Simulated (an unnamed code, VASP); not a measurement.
**Ta (Ta(100) film of 4 layers): VASP beside the unnamed code**

Aim: how closely do two programs agree when they are given the same cell, functional and k mesh? The cell is taken from a series of runs on this material, whose earlier steps may have relaxed, scaled, displaced or heated it; both programs get it as it stands.

Method: plane waves, with VASP 6.6.1 beside it; LDA, in the unnamed code.

### Step 1. Starting point

The cell holds 4 atoms: 4 Ta. Its edges and angles: a = 3.086 Å, b = 3.086 Å, c = 33.730 Å, α = 90.0°, β = 90.0°, γ = 90.0°. It derives from Ta. Vacuum lies along c.

### Step 2. VASP: zone-centre phonons, LDA

Second derivatives magnify differences that forces hide, and they need a tight electronic threshold.

Lines of VASP's logs that name or quote its potential files are left out.

Contents of INCAR:

```
SYSTEM = Ta
PREC = Accurate
ENCUT = 500
EDIFF = 1E-08
NELM = 120
ISMEAR = 1
SIGMA = 0.2
LREAL = .FALSE.
ALGO = Normal
GGA = PW92
NBANDS = 28
LASPH = .TRUE.
LORBIT = 11
LWAVE = .FALSE.
LCHARG = .FALSE.
ISIF = 2
LDIPOL = .TRUE.
IDIPOL = 3
DIPOL = 0.5 0.5 0.237
LVHAR = .TRUE.
IBRION = 8
GGA_COMPAT = .FALSE.
NELMDL = -8
KPAR = 2
```

Contents of POSCAR:

```
Ta
1.0
    3.0858718258      0.0000000000      0.0000000000
    0.0000000000      3.0858718258      0.0000000000
    0.0000000000      0.0000000000     33.7300001040
Ta
4
Direct
    0.0000000000      0.0000000000      0.1609998188
    0.5000000000      0.5000000000      0.2111725911
    0.0000000000      0.0000000000      0.2621449290
    0.5000000000      0.5000000000      0.3123177013
```

Contents of KPOINTS:

```
Automatic mesh
0
Gamma
6 6 1
0 0 0
```

The projector-augmented-wave data sets are Ta_pv (LDA family, release 64).

Run with:

```console
mpirun -np 2 vasp_std
```

Numbers of over 12 decimals in the logs are rounded to 6 here.

The program printed:

```text
[banner, memory and clock lines left out]
running    2 mpi-ranks, on    1 nodes
 distrk:  each k-point on    1 cores,    2 groups
 distr:  one band on    1 cores,    1 groups

 POSCAR found type information on POSCAR Ta
 POSCAR found :  1 types and       4 ions
|                                                                             |
|               ----> ADVICE to this user running VASP <----                  |
|                                                                             |
|     You enforced a specific xc type in the INCAR file but a different       |
|     [... a line on the potential file left out ...]
|     I HOPE YOU KNOW WHAT YOU ARE DOING!                                     |
|                                                                             |

 LDA part: xc-table for (Slater(with rela. corr.)+PW92), standard interpolation
 POSCAR, INCAR and KPOINTS ok, starting setup
 FFT: planning ... GRIDC
 FFT: planning ... GRID_SOFT
 FFT: planning ... GRID
 WAVECAR not read
 entering main loop
       N       E                     dE             d eps       ncg     rms          rms(c)
DAV:   1     0.284358969176E+03    0.28436E+03   -0.23875E+04   784   0.122E+03
DAV:   2    -0.363393074730E+02   -0.32070E+03   -0.31521E+03   716   0.303E+02
DAV:   3    -0.521528082644E+02   -0.15814E+02   -0.15294E+02   636   0.601E+01
DAV:   4    -0.529683765912E+02   -0.81557E+00   -0.79086E+00   804   0.111E+01
DAV:   5    -0.529909559138E+02   -0.22579E-01   -0.22483E-01   844   0.167E+00
DAV:   6    -0.529913513995E+02   -0.39549E-03   -0.39500E-03   804   0.222E-01
DAV:   7    -0.529913671829E+02   -0.15783E-04   -0.15779E-04   840   0.372E-02
DAV:   8    -0.529913675855E+02   -0.40264E-06   -0.40277E-06   804   0.575E-03    0.285E+01
DAV:   9    -0.530328967768E+02   -0.41529E-01   -0.88845E+01   732   0.491E+01    0.152E+01
DAV:  10    -0.569335428140E+02   -0.39006E+01   -0.15172E+02   732   0.425E+01    0.151E+01
DAV:  11    -0.476800085576E+02    0.92535E+01   -0.35483E+01   704   0.226E+01    0.415E+00
DAV:  12    -0.472731422811E+02    0.40687E+00   -0.38887E+00   772   0.110E+01    0.147E+00
DAV:  13    -0.473020806012E+02   -0.28938E-01   -0.23052E-01   724   0.293E+00    0.146E+00
DAV:  14    -0.472689278569E+02    0.33153E-01   -0.38585E-02   692   0.807E-01    0.806E-01
[...]
DAV:  28    -0.472543471644E+02   -0.13186E-06   -0.18844E-08   448   0.430E-04    0.256E-04
DAV:  29    -0.472543474290E+02   -0.26458E-06   -0.14223E-08   396   0.378E-04    0.125E-04
DAV:  30    -0.472543475313E+02   -0.10232E-06   -0.66699E-09   384   0.169E-04    0.149E-04
DAV:  31    -0.472543475803E+02   -0.48939E-07   -0.41724E-09   368   0.198E-04    0.461E-05
DAV:  32    -0.472543476501E+02   -0.69874E-07   -0.25920E-09   384   0.122E-04    0.164E-05
DAV:  33    -0.472543476894E+02   -0.39247E-07   -0.12072E-09   360   0.789E-05    0.459E-05
DAV:  34    -0.472543477007E+02   -0.11321E-07   -0.64360E-11   336   0.767E-05    0.643E-06
DAV:  35    -0.472543477075E+02   -0.67876E-08    0.78030E-11   328   0.509E-05
   1 F= -.47254348E+02 E0= -.47259432E+02  d E =0.152530E-01
 Linear response reoptimize wavefunctions to high precision
DAV:   1    -0.472543477088E+02   -0.12560E-08    0.15445E-10   328   0.358E-05
DAV:   2    -0.472543477090E+02   -0.26193E-09    0.22276E-10   328   0.122E-05
DAV:   3    -0.472543477088E+02    0.24738E-09    0.21102E-10   328   0.771E-06
 Linear response DOF=           4
 Linear response progress:
  Degree of freedom:   1/  4
       N       E                     dE             d eps       ncg     rms          rms(c)
RMM:   1    -0.135552888302E+00   -0.13555E+00    0.13207E+01   953   0.207E+01
[...]
RMM:  10    -0.166228511123E+00   -0.19807E-06   -0.57979E-06  1731   0.206E-03    0.570E-04
RMM:  11    -0.166228540503E+00   -0.29380E-07   -0.79198E-06  1723   0.111E-03    0.192E-04
RMM:  12    -0.166229096622E+00   -0.55612E-06   -0.34054E-06  1770   0.669E-04    0.890E-05
RMM:  13    -0.166229108123E+00   -0.11501E-07   -0.29582E-06  1695   0.369E-04    0.409E-05
RMM:  14    -0.166229123822E+00   -0.15699E-07   -0.23742E-06  1842   0.230E-04    0.240E-05
RMM:  15    -0.166229155312E+00   -0.31490E-07   -0.17971E-06  1759   0.156E-04    0.140E-05
RMM:  16    -0.166229173053E+00   -0.17741E-07   -0.13608E-06  1820   0.118E-04    0.598E-06
RMM:  17    -0.166229163227E+00    0.98260E-08   -0.11697E-06  1940   0.831E-05    0.518E-06
RMM:  18    -0.166229157830E+00    0.53973E-08   -0.83688E-07  1811   0.626E-05    0.308E-06
RMM:  19    -0.166229148111E+00    0.97188E-08   -0.69065E-07  1830   0.506E-05    0.207E-06
RMM:  20    -0.166229146136E+00    0.19752E-08   -0.52061E-07  1507   0.384E-05    0.323E-06
RMM:  21    -0.166229140431E+00    0.57047E-08   -0.43956E-07  1695   0.314E-05    0.222E-06
RMM:  22    -0.166229139905E+00    0.52627E-09   -0.36131E-07  1355   0.244E-05    0.308E-06
RMM:  23    -0.166229141760E+00   -0.18556E-08   -0.28836E-07  1185   0.202E-05    0.449E-06
RMM:  24    -0.166229141677E+00    0.83214E-10   -0.24382E-07   886   0.167E-05    0.568E-06
RMM:  25    -0.166229141750E+00   -0.72575E-10   -0.19728E-07   853   0.144E-05    0.673E-06
RMM:  26    -0.166229148676E+00   -0.69265E-08   -0.16819E-07  1276   0.129E-05    0.959E-06
[...]
first order change of Fermi-energy  -0.46211E-02
 force on displaced ion       1 direction 1 :  -0.554   0.000   0.026
 Linear response progress:
  Degree of freedom:   2/  4
       N       E                     dE             d eps       ncg     rms          rms(c)
RMM:   1    -0.575012193991E+00   -0.57501E+00    0.13214E+01  1009   0.220E+01
RMM:   2    -0.447283401870E+00    0.12773E+00   -0.97472E-01   888   0.248E+00    0.133E+00
RMM:   3    -0.291560104843E+01   -0.24683E+01   -0.53665E+00  1230   0.512E+00    0.679E+00
RMM:   4    -0.231621436511E+00    0.26840E+01   -0.29320E+00  1119   0.403E+00    0.243E-01
RMM:   5    -0.234498233044E+00   -0.28768E-02   -0.60032E-02  1009   0.817E-01    0.130E-01
RMM:   6    -0.236066953840E+00   -0.15687E-02   -0.11204E-02  1046   0.302E-01    0.915E-02
RMM:   7    -0.235603349408E+00    0.46360E-03   -0.14875E-03  1007   0.139E-01    0.448E-02
RMM:   8    -0.235691498441E+00   -0.88149E-04    0.21576E-05  1049   0.617E-02    0.229E-02
RMM:   9    -0.235737289238E+00   -0.45791E-04   -0.20132E-05  1016   0.301E-02    0.109E-02
RMM:  10    -0.235781559365E+00   -0.44270E-04    0.15810E-05  1080   0.148E-02    0.580E-03
RMM:  11    -0.235842859999E+00   -0.61301E-04   -0.60953E-06   984   0.811E-03    0.432E-03
RMM:  12    -0.235885002560E+00   -0.42143E-04   -0.23380E-06  1061   0.478E-03    0.236E-03
RMM:  13    -0.235933555553E+00   -0.48553E-04   -0.21352E-06  1040   0.354E-03    0.844E-04
RMM:  14    -0.235951406674E+00   -0.17851E-04   -0.27704E-06  1102   0.190E-03    0.564E-04
[...]
RMM:  24    -0.235957461341E+00    0.42149E-09    0.10951E-07  1106   0.426E-05    0.299E-06
RMM:  25    -0.235957464821E+00   -0.34803E-08    0.10195E-07  1109   0.301E-05    0.273E-06
RMM:  26    -0.235957475630E+00   -0.10809E-07    0.73972E-08  1047   0.218E-05    0.222E-06
RMM:  27    -0.235957508107E+00   -0.32477E-07    0.59184E-08  1007   0.176E-05    0.143E-06
RMM:  28    -0.235957522714E+00   -0.14607E-07    0.48209E-08   859   0.130E-05    0.116E-06
RMM:  29    -0.235957537601E+00   -0.14887E-07    0.37508E-08   994   0.115E-05    0.565E-07
RMM:  30    -0.235957553521E+00   -0.15920E-07    0.32366E-08   970   0.981E-06    0.323E-07
RMM:  31    -0.235957556640E+00   -0.31190E-08    0.25323E-08   602   0.791E-06    0.409E-07
 first order change of Fermi-energy  -0.18602E-01
 force on displaced ion       1 direction 3 :  -0.000  -0.000  -4.031
 Linear response progress:
  Degree of freedom:   3/  4
       N       E                     dE             d eps       ncg     rms          rms(c)
RMM:   1    -0.138374146599E+00   -0.13837E+00    0.12330E+01   973   0.197E+01
RMM:   2    -0.169905039470E+00   -0.31531E-01   -0.43004E-02  1440   0.122E+00    0.125E-01
RMM:   3    -0.170074688251E+00   -0.16965E-03   -0.91139E-03  1598   0.322E-01    0.679E-02
RMM:   4    -0.170116733403E+00   -0.42045E-04   -0.16413E-03  1795   0.125E-01    0.625E-02
RMM:   5    -0.169929270830E+00    0.18746E-03   -0.44477E-04  1679   0.649E-02    0.352E-02
RMM:   6    -0.169786030607E+00    0.14324E-03   -0.35275E-05  1560   0.266E-02    0.841E-03
RMM:   7    -0.169749082355E+00    0.36948E-04   -0.77504E-06  1847   0.116E-02    0.260E-03
RMM:   8    -0.169742654672E+00    0.64277E-05   -0.31740E-05  1746   0.461E-03    0.152E-03
RMM:   9    -0.169742175058E+00    0.47961E-06   -0.17121E-05  1718   0.301E-03    0.648E-04
RMM:  10    -0.169742057428E+00    0.11763E-06   -0.91201E-06  1754   0.170E-03    0.303E-04
RMM:  11    -0.169742519177E+00   -0.46175E-06   -0.89573E-06  1671   0.985E-04    0.158E-04
RMM:  12    -0.169742775807E+00   -0.25663E-06   -0.70371E-06  1903   0.687E-04    0.840E-05
RMM:  13    -0.169742824933E+00   -0.49126E-07   -0.67575E-06  1701   0.420E-04    0.732E-05
RMM:  14    -0.169742739007E+00    0.85925E-07   -0.34946E-06  1905   0.278E-04    0.689E-05
RMM:  15    -0.169742745452E+00   -0.64443E-08   -0.32369E-06  1901   0.186E-04    0.696E-05
RMM:  16    -0.169742703623E+00    0.41829E-07   -0.18554E-06  1876   0.135E-04    0.700E-05
 first order change of Fermi-energy   0.26472E-02
 force on displaced ion       2 direction 1 :  -7.925   0.000  -0.026
 Linear response progress:
  Degree of freedom:   4/  4
       N       E                     dE             d eps       ncg     rms          rms(c)
RMM:   1    -0.149384269307E+01   -0.14938E+01    0.22028E+00   851   0.210E+01
RMM:   2    -0.571755321229E+00    0.92209E+00   -0.24170E+00   952   0.263E+00    0.114E+00
RMM:   3    -0.239419839726E+01   -0.18224E+01   -0.39863E+00  1218   0.470E+00    0.610E+00
RMM:   4    -0.237785954275E+00    0.21564E+01   -0.22888E+00  1087   0.358E+00    0.303E-01
RMM:   5    -0.236203681973E+00    0.15823E-02   -0.57563E-02  1014   0.827E-01    0.156E-01
RMM:   6    -0.237086727741E+00   -0.88305E-03   -0.97502E-03  1073   0.310E-01    0.115E-01
RMM:   7    -0.236891985415E+00    0.19474E-03   -0.16213E-03  1039   0.131E-01    0.664E-02
RMM:   8    -0.236939368173E+00   -0.47383E-04   -0.27355E-04  1049   0.668E-02    0.230E-02
RMM:   9    -0.236991253364E+00   -0.51885E-04   -0.20593E-04  1043   0.297E-02    0.999E-03
RMM:  10    -0.237059994041E+00   -0.68741E-04   -0.11074E-04  1044   0.168E-02    0.638E-03
RMM:  11    -0.237101207887E+00   -0.41214E-04   -0.56098E-05  1058   0.825E-03    0.431E-03
RMM:  12    -0.237166918571E+00   -0.65711E-04   -0.35857E-05  1013   0.663E-03    0.196E-03
RMM:  13    -0.237206428782E+00   -0.39510E-04   -0.15975E-05  1110   0.403E-03    0.853E-04
RMM:  14    -0.237221539475E+00   -0.15111E-04   -0.11740E-05  1007   0.262E-03    0.527E-04
[...]
RMM:  23    -0.237215483715E+00    0.44718E-07    0.82781E-08  1169   0.522E-05    0.649E-06
RMM:  24    -0.237215466366E+00    0.17349E-07   -0.44520E-08  1058   0.418E-05    0.440E-06
RMM:  25    -0.237215513710E+00   -0.47344E-07    0.32500E-08  1066   0.322E-05    0.436E-06
RMM:  26    -0.237215533222E+00   -0.19512E-07   -0.20738E-08   995   0.198E-05    0.245E-06
RMM:  27    -0.237215576353E+00   -0.43131E-07    0.12512E-08   971   0.159E-05    0.149E-06
RMM:  28    -0.237215592782E+00   -0.16429E-07   -0.24204E-09   917   0.110E-05    0.151E-06
RMM:  29    -0.237215638161E+00   -0.45379E-07    0.76828E-09   989   0.102E-05    0.628E-07
RMM:  30    -0.237215645244E+00   -0.70829E-08    0.16387E-09   825   0.712E-06    0.353E-07
 first order change of Fermi-energy   0.13539E+00
 force on displaced ion       2 direction 3 :   0.000  -0.000 -21.094
 Linear response finished
```

### Going back: the dipole correction in a response run

The input of VASP's phonon run in step 2 combines linear response (IBRION = 8) with the dipole correction (LDIPOL). VASP doesn't warn of that, but in this version the combination can spoil the modes that move atoms along the normal. The modes show it: a free slab can be moved in any direction at no cost, so three of them must be zero, yet only two lie within 10 cm⁻¹ of zero.

The rerun leaves the dipole correction out. Changes to INCAR:

```diff
-LDIPOL = .TRUE.
-IDIPOL = 3
-DIPOL = 0.5 0.5 0.237
-LVHAR = .TRUE.
```

The runs of the test:

| run | LDIPOL |
| --- | --- |
| first run | on |
| rerun | off |
| finite displacements | on |

The modes in cm⁻¹, with imaginary ones negative and each column sorted, so that a row need not be the same vibration throughout:

| no. | first run | rerun | finite displacements |
| --- | --- | --- | --- |
| 1 | -74.4 | -23.0 | -24.7 |
| 2 | -23.0 | -23.0 | -24.7 |
| 3 | -23.0 | -0.1 | -0.2 |
| 4 | -0.1 | 0.0 | -0.2 |
| 5 | -0.1 | 0.0 | -0.1 |
| 6 | 61.0 | 60.9 | 60.2 |
| 7 | 61.0 | 60.9 | 60.2 |
| 8 | 88.1 | 86.6 | 86.5 |
| 9 | 149.3 | 139.5 | 138.5 |
| 10 | 149.3 | 149.3 | 149.3 |
| 11 | 158.1 | 149.3 | 149.3 |
| 12 | 219.8 | 219.9 | 219.6 |

Finite displacements (IBRION = 6) are an independent check, and do work with the dipole correction. Row by row, the rerun and that check differ by at most 1.7 cm⁻¹. The first run was on 2 MPI ranks of AMD EPYC 9R45 (Zen 5), shared host. The new runs used another build of VASP 6.6.1, on 2 MPI ranks of AMD EPYC (Zen 3) in a virtual machine, shared host.

Row by row, the first run and the rerun differ most at no. 1 (-74.4 against -23.0 cm⁻¹), no. 3 (-23.0 against -0.1 cm⁻¹) and no. 9 (149.3 against 139.5 cm⁻¹). These values supersede the first ones. Other numbers and conclusions above still rest on the first settings, and may be off too.

(Continued in part 2 of 3.)

[Lines on the potential files, build, host, timing and source positions are cut from VASP's logs without a mark.]

[Logs are printed without paths, hosts, clocks, repeated set-up lines and the standing remarks that a program may print on its own settings, such as how far it seeks lower states.]

[Hosts, paths, dates, database ids (printed as entryN), source tags and the programs' standing remarks are cut or masked in the printed files.]

[VASP runs that did not converge can be left out without a line of their own.]
